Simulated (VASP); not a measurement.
Write the native input for VASP 6.6.1 that does the following.

| Item | Value |
| --- | --- |
| Task | relaxation of the atoms |
| Functional | PBE |
| Potentials or basis | VASP PAW PBE potentials, release 64 (Na_pv, F) |
| Cutoff | 520 eV |
| k mesh | 8 × 6 × 1 |
| Occupations | gaussian, width 0.03 eV |
| Spin | no spin polarisation |
| Dipole correction | yes |
| Further INCAR settings | ALGO = Normal; EDIFF = 1e-06; IBRION = 2; EDIFFG = -0.01; NSW = 90 |

The structure of NaF lies in POSCAR:

```
NaF
1.0
    3.3190602400      0.0000000000      0.0000000000
    0.0000000000      4.6938600000      0.0000000000
    0.0000000000      0.0000000000     11.6381115600
Na F
5 5
Direct
    0.0000000000      0.0000000000      0.2148114800
    0.5000000000      0.5000000000      0.3574101000
    0.0000000000      0.0000000000      0.5000000000
    0.5000000000      0.5000000000      0.6425986100
    0.0000000000      0.0000000000      0.7851885200
    0.0000000000      0.5000000000      0.2148114800
    0.5000000000      0.0000000000      0.3574101000
    0.0000000000      0.5000000000      0.5000000000
    0.5000000000      0.0000000000      0.6425986100
    0.0000000000      0.5000000000      0.7851885200
```

The cell was built by a generator and needn't be a form met in nature.

One way to write it, as run:

INCAR

```
ALGO = Normal ; DIPOL = 0.5 0.5 0.500
EDIFF = 1E-6 ; EDIFFG = -0.01
ENCUT = 520 ; GGA = PE
IBRION = 2 ; IDIPOL = 3
ISIF = 2 ; ISMEAR = 0
KPAR = 4 ; LASPH = True
LCHARG = False ; LDIPOL = True
LREAL = False ; LWAVE = False
NELM = 120 ; NSW = 90
PREC = Accurate ; SIGMA = 0.03
```

KPOINTS

```
k-points
0
Gamma
  8 6 1
```

Potentials or basis: VASP PAW PBE potentials, release 64 (Na_pv, F).

Run with:

```bash
$ cat potpaw_PBE.64/Na_pv/POTCAR potpaw_PBE.64/F/POTCAR > POTCAR
$ mpirun -np 4 vasp_std > vasp.out
```

Results of the run:

```
Energy gained by relaxing    : 6.2 meV/atom
Ionic steps                  : 14
Largest force after relaxing : 0.004 eV/Å
Band gap on the k mesh       : 4.36 eV, direct
```

Wall time 8.9 min on 4 MPI ranks on Intel(R) Xeon(R) Platinum 8175M CPU @ 2.50GHz (Skylake/Cascade Lake), with other jobs on the host, peak memory 0.35 GiB a rank.

A second look at the settings:

There is a warning in the output of the VASP run above:

```
The minimum charge density times volume of the cell along the axis
of the dipole correction is larger 1E-1, which could mean that your
workfunction is not accurate as there is no field free region in
your cell. Please consider either increasing the size of your cell
along the dipole correction (vacuum dimension) or perhaps
increasing the precision of your calculation.
```

The vacuum is too thin. The density hasn't died away where the dipole correction puts its step in the potential, so the correction isn't reliable.

The run was repeated with 8 Å more vacuum around the slab, and nothing else changed.

The warning no longer appears.

|  | first run | second run |
| --- | --- | --- |
| gap on the k mesh (eV) | 4.36 | 4.76 |

With the change the gap rises by 0.40 eV. As far as this setting goes, the second run's values are the better ones. The other settings are as before, and weren't tested.

Both runs used VASP 6.6.1, the later one in a build with local bug fixes that don't change this comparison. The second took 25 min on one core of an Intel Xeon 6975P-C, on a shared host.
